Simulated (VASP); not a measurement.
## MgZnO4: single point with PBE

MgZnO4:

```
Mg Zn O
1.0
     0.00000    3.20570    3.20570
     3.20570    0.00000    3.20570
     3.20570    3.20570    0.00000
Mg Zn O
1 1 4
Direct
  0.00000 0.00000 0.00000
  0.50000 0.50000 0.50000
  0.61900 0.12700 0.12700
  0.12700 0.12700 0.12700
  0.12700 0.61900 0.12700
  0.12700 0.12700 0.61900
```

```yaml
Program: VASP 6.6.1
Task: single point
Functional: PBE
Potentials_or_basis: VASP PAW PBE potentials, release 64 (Mg_sv, Zn, O)
Cutoff: 600 eV
k_mesh: 6 × 6 × 6
Occupations: gaussian, width 0.1 eV
Spin: collinear spin, ferromagnetic start
Starting_moments: "[0.0, 0.0, 1.0, 1.0, 1.0, 1.0] μB"
```

| Item | Value |
| --- | --- |
| Pressure | 100.9 GPa |
| Largest force | 22.333 eV/Å |
| Band gap on the k mesh | zero (filled and empty bands overlap) |
| Net moment | 4.02 μB per cell |
| Site moments | Mg +0.23; Zn -0.05; O +0.91 μB |
| Valence electrons inside the program's atomic spheres | Mg 9.04; Zn 10.25; O 4.99 |

Forces on the atoms (eV/Å):
```
Mg    0.000   0.000   0.000
Zn    0.000   0.000   0.000
O    12.894 -12.894 -12.894
O    12.894  12.894  12.894
O   -12.894  12.894 -12.894
O   -12.894 -12.894  12.894
```

Levels at points of the mesh, in eV from the Fermi level:
Spin up:
```tsv
k point	band 22	band 23	band 24	band 25	band 26	band 27	band 28	band 29
(0.00, 0.00, 0.00)	-0.91	-0.57	-0.49	-0.49	-0.49	7.09	7.09	7.09
(0.50, 0.00, 0.00)	-2.37	-0.73	-0.73	-0.48	1.52	5.36	8.32	8.32
(0.50, 0.50, 0.00)	-2.23	-2.20	-0.63	-0.63	2.08	6.22	8.13	8.13
```
Spin down:
```csv
k point,band 19,band 20,band 21,band 22,band 23,band 24
"(0.00, 0.00, 0.00)",-2.78,-0.49,0.90,0.90,0.90,1.76
"(0.50, 0.00, 0.00)",-1.82,-0.96,-0.96,0.17,0.92,1.78
"(0.50, 0.50, 0.00)",-1.43,-0.96,-0.63,-0.63,-0.25,1.72
```

It took 120 s on 1 thread of Intel(R) Xeon(R) Platinum 8488C (Sapphire Rapids), on a shared host, peak memory 0.28 GiB.

Caveat: the cutoff is under 1.25 times the usual one of these potentials, so pressure, stress and relaxed cells hold a basis-set (Pulay) error; forces of over 1 eV/Å act on the atoms, so gaps and moduli don't describe the material at rest.

A closer look at the VASP input:

A setting needs another look in the VASP run above. ENCUT = 600 eV leaves little margin over the default cutoff (ENMAX) of the Mg_sv potential. An incomplete basis shows most in the stress, where it acts as a false pressure (Pulay stress), and so also in a relaxed cell. The usual choice for stresses is about 1.3 times the largest ENMAX.

So the calculation was run again with this line in the INCAR, and nothing else changed:

```
ENCUT = 650
```

|  | first run | second run |
| --- | --- | --- |
| pressure (GPa) | 100.93 | 100.60 |
| size of the cell's net moment (μB) | 4.02 | 4.02 |
| largest force on an atom (eV/Å) | 22.333 | 22.321 |

With the change the pressure falls by 0.33 GPa. As far as this setting goes, the second run's values are the better ones. The other settings and the input cell are as before, and weren't tested.

Both runs used VASP 6.6.1, the later one in a build with local bug fixes that don't change this comparison. The second took 99 s on one core of an Intel Xeon 6975P-C, on a shared host.

Launch command:

```sh
cat potpaw_PBE.64/Mg_sv/POTCAR potpaw_PBE.64/Zn/POTCAR potpaw_PBE.64/O/POTCAR > POTCAR
mpirun -np 1 vasp_std > vasp.out
```
